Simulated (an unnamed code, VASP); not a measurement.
# Cross-check of PdS2 between VASP and the unnamed code, part 2 of 2

Aim: how closely do two programs agree when they are given the same cell, functional and k mesh? The cell is taken from a series of runs on this material, whose earlier steps may have relaxed, scaled, displaced or heated it; both programs get it as it stands.

VASP 6.6.1 and the unnamed code.

So far: Starting point; VASP: G0W0 gap, PBEsol.

## Step 3: unnamed code: G0W0 gap, PBEsol

Level of this step: the unnamed code beside VASP: G0W0 on Kohn-Sham DFT, plane waves, PBEsol (unnamed code).

The unnamed code runs on its default PAW (the set named soft_2) files.

The same cell, functional and mesh now go to the unnamed code, which takes its cutoff from its data sets.

File input.yaml:

```yaml
crystal:
  lattice:
    - [5.3589725891, 0.0, 0.0]
    - [0.0, 5.4735729387, 0.0]
    - [0.0, 0.0, 25.8]
  atoms:
    - { symbol: S, position: [0.396071187, 0.8882803099, 0.4748556201] }
    - { symbol: S, position: [0.103928813, 0.3882803099, 0.4748556201] }
    - { symbol: Pd, position: [0.5, 0.5, 0.5] }
    - { symbol: Pd, position: [0.0, 0.0, 0.5] }
    - { symbol: S, position: [0.603928813, 0.1117196901, 0.5251443799] }
    - { symbol: S, position: [0.896071187, 0.6117196901, 0.5251443799] }
  periodic: [true, true, false]
kpoints:
  mp_grid: { grid: [2, 2, 1] }
hamiltonian:
  xc: pbesol
scf:
  occupations: { method: fixed }
gw:
  n_empty_bands: 254
  ecut_chi: 28
  qp_bands: [v2, c2]
  qp_kpoints: band_edges
  screening: { model: contour_deformation }
```

On the command line:

```console
> dft run input.yaml --threads 4 --pin off --max-ram 17510MiB --backend cpu --events-out ev --progress --plain --runs-dir out
```

Numbers of over 12 decimals in the logs are rounded to 6 here.

Output:

```text
Engine: dft, aarch64-unknown-linux-gnu
Pseudopotentials: kind: paw
Pseudopotential: S, paw, valence charge 6, recommended cutoff 420 eV (normal), S.paw
Pseudopotential: Pd, paw, valence charge 18, recommended cutoff 420 eV (normal), Pd.paw
Functional definition: PBEsol
  exchange = pbesol_x
  correlation = pbesol_c
Crystal: 6 atoms, lattice volume = 756.784 Å³
Basis set: ecut = 420 eV, 14725 PW (Γ)
Bands: 36, of which v1, the nominal top of the filled ones, is band 30 counted from 1 (29 counted from 0)
Symmetry: 4 space group operations
Space group: P21/c (ITA 14), of the structure as read, at distance tolerance 9.1e-5 Å
k-points: 4
Non-local potential: S, projectors of the file, l = 0: 2, l = 1: 2, l = 2: 2
Non-local potential: Pd, projectors of the file, l = 0: 2, l = 1: 2, l = 2: 2, l = 3: 1
PAW form: soft (Blöchl's): semilocal exchange-correlation on the pseudo side does not see the compensation charge
PAW frozen core: S, regenerated for the run's functional, and the local potential with it (the file was generated under x = pbe(κ = 0.804, μ = 0.219515), c = pbe(β = 0.066725))
PAW frozen core: Pd, regenerated for the run's functional, and the local potential with it (the file was generated under x = pbe(κ = 0.804, μ = 0.219515), c = pbe(β = 0.066725))
PAW one-centre angular grid: S, 110 points (default); XC on 64 Gauss nodes
PAW one-centre angular grid: Pd, 590 points (default); XC on 64 Gauss nodes
Initial density: superposition of atomic densities (neutral atoms: chi_scale 0, normalization atom), corrected by the library's trained network
Initial wavefunctions: pseudopotential atomic-orbital guess
Functional: x = pbesol(κ = 0.804, μ = 0.123457), c = pbesol(β = 0.046)
SCF iter   1: F=—  HF=-17354.534379 eV  |F-HF|=—  |Δ(HF+E_count)|=         —  Δρ=3.41e-3  dr2=8.24e-2  ethr=1.77e-3  ⟨swp⟩=7.5  Hψ=780  notcnv=0  defer=16
preconditioner: auto → Resta (q_TF=auto, 1.788 Å⁻¹)  ε∞=2.1  [insulator: Δε(μ)=1.428 eV  Ē_g=8.357 eV  n_scr=78 (ndim 8)  ℏωp=9.0 eV  f_vac=0.806  ε∞_Penn≈2.1  vacuum switching on, ρ_ref=5.1e-3 e/Å³]
SCF iter   2: F=—  HF=-17354.527918 eV  |F-HF|=—  |Δ(HF+E_count)|=   6.46e-3  Δρ=2.20e-3  dr2=4.36e-2  ethr=1.37e-4  ⟨swp⟩=3.0  Hψ=361  notcnv=0  defer=16
SCF iter   3: F=—  HF=-17354.520474 eV  |F-HF|=—  |Δ(HF+E_count)|=   7.44e-3  Δρ=8.82e-4  dr2=3.67e-3  ethr=7.26e-5  ⟨swp⟩=3.0  Hψ=276  notcnv=0  defer=16
SCF iter   4: F=—  HF=-17354.520610 eV  |F-HF|=—  |Δ(HF+E_count)|=   1.36e-4  Δρ=2.59e-4  dr2=2.57e-4  ethr=6.12e-6  ⟨swp⟩=3.8  Hψ=301  notcnv=0  defer=16
SCF iter   5: F=—  HF=-17354.520747 eV  |F-HF|=—  |Δ(HF+E_count)|=   1.37e-4  Δρ=3.62e-5  dr2=5.78e-6  ethr=4.28e-7  ⟨swp⟩=3.2  Hψ=311  notcnv=0  defer=16
SCF iter   6: F=—  HF=-17354.520755 eV  |F-HF|=—  |Δ(HF+E_count)|=   7.77e-6  Δρ=8.36e-6  dr2=4.37e-7  ethr=9.64e-9  ⟨swp⟩=3.8  Hψ=350  notcnv=0  defer=16
SCF iter   7: F=-17354.520755 eV  HF=-17354.520755 eV  |F-HF|=2.69e-8  |Δ(HF+E_count)|=   1.13e-7  Δρ=2.08e-6  dr2=1.85e-8  ethr=1.67e-10  ⟨swp⟩=22.5  Hψ=804  notcnv=0
SCF 1 converged in 7 iterations: F = -17354.520755 eV  dr2 = 1.85e-8
  greatest PAW one-centre occupation: 0.999 electrons in one spin orbital (limit 2), on the Pd atom at site 3 (counted from 0), in its partial waves of l = 0
NSCF: frozen V_eff on 4 k-points
G₀W₀ screening: q 1/4
[... further progress lines ...]
SCF converged after 7 iterations
Free energy (F): -17354.520755 eV
Harris-Foulkes:  -17354.520755 eV  (|F-HF|=2.69e-8)
Internal energy: -17354.520755 eV  (E = F + TS)
E sigma→0 (E₀):  -17354.520755 eV
Fermi energy:    -5.647949 eV
--- Per-component energies (eV) ---
  E_band       = -1495.925629
  E_kinetic    = 1455.306788
  E_local      = -69078.860019  (includes V_loc(G=0)·N_el)
  E_nonlocal   = 552.391133
  E_hartree    = 33512.468308
  E_xc         = -718.885543
  E_vxc        = -770.432032  (∫ρ·V_xc dr)
  E_paw        = -9706.202231  (= ΣΔE_a)
  E_vpaw       = -679.259798  (= ΣTr[D̂ρ^β])
  E_aug_tail   = 0.000397  (compensation charges beyond the density's cutoff)
  E_ewald      = 26628.407566
  E_core_change = 0.852845  (= ΣΔE_core)
  E_smearing   = -0.000000  (= −TS)
  E_closure    = 0.000000  (closes the sum)
  Σ components = -17354.520755   (vs F -17354.520755, Δ=0.00e0)
--- Band table (eV) ---
  k-point 0: bands = [... 26 lower, -7.2454, -6.5751, -6.5305, -5.6479, -3.4588, -3.2371, -2.9889, -2.3029, ... 2 higher]
  k-point 1: bands = [... 26 lower, -6.9922, -6.9922, -5.9350, -5.9350, -3.7460, -3.7460, -3.0147, -3.0147, ... 2 higher]
  k-point 2: bands = [... 26 lower, -7.1797, -7.1797, -5.8176, -5.8176, -3.9309, -3.9309, -2.5044, -2.5044, ... 2 higher]
  k-point 3: bands = [... 26 lower, -7.0457, -7.0457, -6.5534, -6.5534, -4.2861, -4.2861, -2.1539, -2.1539, ... 2 higher]
--- G₀W₀: contour deformation, 7 samples at zero and on the imaginary axis and 1 off it, 4 q-points, 254 empty bands' worth ---
  eigenvalues of the whole cell's RPA ε∞ on this k-mesh (on a slab, of 1 + 4πα/V) = 1.1155, 3.2979, 3.4507; static W/v taken at q = 0 is 0.524342
  gw.qp_kpoints: band_edges: 4 of 4 stored k-points solved, in 1 pass; an edge of the gap read off the rows below is read off those points alone
  `?` marks the rows in doubt; gw_qp.tsv's column doubts and the gw_qp event give each row's grounds
    ik  band        ε_KS         Σx   Σc(E_QP)       V_xc       Z   E_QP_lin       E_QP  E_QP is
     0    29     -6.5305   -26.9899     4.1929   -22.6920  0.6806    -6.6360    -6.6355  root
     0    30     -5.6479   -23.6768     3.4024   -20.2219  0.6941    -5.7005    -5.7003  root
     0    31     -3.4588   -18.8671    -2.4832   -22.4426  0.6964    -2.2971    -2.3665  root
     0    32     -3.2371    -9.6762    -3.9528   -14.7183  0.7016    -2.0678    -2.1478  root
     1    29     -5.9350   -21.8895     3.0918   -18.7806  0.6974    -5.9520    -5.9520  root
     1    30     -5.9350   -21.8895     3.0918   -18.7806  0.6974    -5.9520    -5.9520  root
     1    31     -3.7460   -16.4514    -2.9142   -20.5097  0.7045    -2.5165    -2.6019  root
     1    32     -3.7460   -16.4514    -2.9142   -20.5097  0.7045    -2.5165    -2.6019  root
     2    29     -5.8176   -22.7395     3.1815   -19.5468  0.6976    -5.8288    -5.8288  root
     2    30     -5.8176   -22.7395     3.1815   -19.5468  0.6976    -5.8288    -5.8288  root
     2    31     -3.9309   -15.1817    -2.9249   -19.2276  0.7075    -2.7367    -2.8099  root
     2    32     -3.9309   -15.1817    -2.9249   -19.2276  0.7075    -2.7367    -2.8099  root
     3    29     -6.5534   -18.0241     2.7759   -15.1895  0.6855    -6.6123    -6.6121  root
     3    30     -6.5534   -18.0241     2.7759   -15.1895  0.6855    -6.6123    -6.6121  root
     3    31     -4.2861   -19.5119    -2.6471   -23.3973  0.7047    -2.9412    -3.0478  root ?
     3    32     -4.2861   -19.5119    -2.6471   -23.3973  0.7047    -2.9412    -3.0478  root ?
```

Elapsed: 40 s, on 4 threads of Arm Neoverse V1, shared host; peak memory 2.5 GiB.

In the SCF lines HF is the Harris–Foulkes energy and dr2 the Hartree energy of the density residual, in eV; the loop may stop once dr2 is under the threshold and the program's other checks hold. Hψ counts applications of the Hamiltonian.

## Step 4: Differences

Known differences besides the potentials themselves: fixed occupations in the unnamed code, narrow Gaussian smearing in VASP; the unnamed code cuts the interaction across the vacuum, VASP repeats the sheet without a dipole correction; the cutoff is 420 eV in the unnamed code and 380 eV in VASP; the unnamed code makes its cores anew for this functional, VASP keeps those of its PBE data sets; the unnamed code integrates over frequency by contour deformation, VASP on a grid of NOMEGA points; the unnamed code's G0W0 levels solve the quasiparticle equation, VASP's are linearised. Total energies have different zeros and are not compared.

The two programs side by side:

```tsv
quantity	unnamed code	VASP	difference
G0W0 gap on the mesh (eV)	2.65	4.30	-1.65
Kohn-Sham gap under it (eV)	1.36	1.36	0.00
```

VASP's log warns that its frequency grid doesn't suit quasiparticle energies on this mesh. Where the cell holds vacuum, a pressure given here is an average over it and none of the material.

## Step 5: What came out

| Quantity | Value |
| --- | --- |
| difference in G0W0 gap on the mesh (G0W0 gap, PBEsol) | -1.6 eV |

The difference in G0W0 gap on the mesh is -1.6 eV (G0W0 gap, PBEsol). What causes the difference of the G0W0 gap, PBEsol pair stays open here. Such differences can come from data sets, numerical settings and the points named under the comparisons, not from the functional's error against experiment.

## A fault in the set-up: too few frequencies

The main run discussed here is from an earlier part, so its input isn't shown above.

One thing was left open. The log of VASP's G0W0 run says:

```text
 -----------------------------------------------------------------------------
|                                                                             |
|           W    W    AA    RRRRR   N    N  II  N    N   GGGG   !!!           |
|           W    W   A  A   R    R  NN   N  II  NN   N  G    G  !!!           |
|           W    W  A    A  R    R  N N  N  II  N N  N  G       !!!           |
|           W WW W  AAAAAA  RRRRR   N  N N  II  N  N N  G  GGG   !            |
|           WW  WW  A    A  R   R   N   NN  II  N   NN  G    G                |
|           W    W  A    A  R    R  N    N  II  N    N   GGGG   !!!           |
|                                                                             |
|     Automatic setting of frequency mesh for GW failed. Frequency mesh       |
|     properly not suitable for determining QP energies. Consider             |
|     increasing number of kpoints.                                           |
|                                                                             |
 -----------------------------------------------------------------------------
```

The input set NOMEGA = 64 and nothing else about the grid, which reaches 127 eV with a spacing of 0.79 eV near 10 eV. Its first step, 0.87 eV, is too large beside a starting gap of 1.36 eV. The warning suggests more k points, but the grid itself can be refined on the same mesh. A coarse grid also brings a wide broadening, because the default CSHIFT goes as OMEGAMAX/NOMEGA, and that shifts the quasiparticle levels.

The cure is more frequencies, with the end of the grid's dense part (OMEGAMAX) set by hand. CSHIFT is fixed as well, or the broadening would change with every grid. After a fresh ground state and empty bands, the GW step runs with these changes:

```diff
-NOMEGA = 64
+NOMEGA = 384
+KPAR = 4
+MAXMEM = 1400
+OMEGAMAX = 30
+CSHIFT = 0.2
```

MAXMEM only caps each rank's memory and KPAR shares the k points among the ranks. Started by `mpirun -np 16 vasp_std`, it gives these band edges in OUTCAR:

```text
 k-point   1 :       0.0000    0.0000    0.0000
  band No.  KS-energies  QP-energies   sigma(KS)   V_xc(KS)     V^pw_x(r,r')   Z            occupation Imag(sigma)
    ...
     30      -4.0175      -4.4423     -17.6078     -17.0702     -20.5538       0.7901       2.0000       0.0378
    ...
 k-point   4 :       0.5000    0.5000    0.0000
  band No.  KS-energies  QP-energies   sigma(KS)   V_xc(KS)     V^pw_x(r,r')   Z            occupation Imag(sigma)
    ...
     31      -2.6573      -0.7440     -16.9290     -19.3270     -15.4097       0.7978       0.0000      -0.0171
```

All runs of the test:

| run | NOMEGA | OMEGAMAX (eV) | CSHIFT (eV) | spacing near 10 eV (eV) | grid warning | gap (eV) |
| --- | --- | --- | --- | --- | --- | --- |
| first run | 64 | default | default | 0.79 | yes | 4.301 |
| the same again | 64 | default | default | 0.79 | yes | 4.301 |
| test | 192 | 30 | 0.4 | 0.28 | no | 3.761 |
| test | 192 | 30 | 0.2 | 0.28 | no | 3.691 |
| rerun | 384 | 30 | 0.2 | 0.14 | no | 3.698 |
| test | 384 | 30 | 0.1 | 0.14 | no | 3.674 |

Doubling the grid from 192 to 384 points moves the gap by 8 meV, and the warning is gone. Halving the broadening from 0.4 to 0.2 eV moves it by 70 meV, and halving it again by 24 meV. The rerun is thus converged in the frequency integration to about 0.06 eV. Differences are taken before rounding. The first run was on 1 × NVIDIA H100 80GB HBM3 (shared with other runs) with 1 MPI rank × 3 threads of AMD EPYC 7R13 (Zen 3), shared host. The new runs used another build of VASP 6.6.1, on 16 MPI ranks of AMD EPYC (Zen 3) in a virtual machine, shared host.

The quasiparticle gap on this mesh is 3.70 eV, not 4.30 eV: the first grid put it 0.60 eV (16 %) too high. The GW correction to the starting gap is +2.34 eV in place of +2.94 eV. Anything else that rests on VASP's first quasiparticle levels still carries the first grid's error. The reruns keep the bands, response cutoff and k mesh of the first, so they say nothing about convergence in those.

Beside the unnamed code, whose run is unchanged:

| quantity (eV) | unnamed code | VASP, first | VASP, rerun | difference, first | difference, rerun |
| --- | --- | --- | --- | --- | --- |
| G0W0 gap | 2.65 | 4.30 | 3.70 | -1.65 | -1.05 |

The two programs' G0W0 gaps were 1.65 eV apart, and now are 1.05 eV apart. Part of the first difference came from VASP's frequency grid.

[Lines on the potential files, build, host, timing and source positions are cut from VASP's logs without a mark.]

[Logs are printed without paths, hosts, clocks, repeated set-up lines and the standing remarks that a program may print on its own settings, such as how far it seeks lower states.]

[Hosts, paths, dates, database ids (printed as entryN), source tags and the programs' standing remarks are cut or masked in the printed files.]

[VASP runs that did not converge can be left out without a line of their own.]
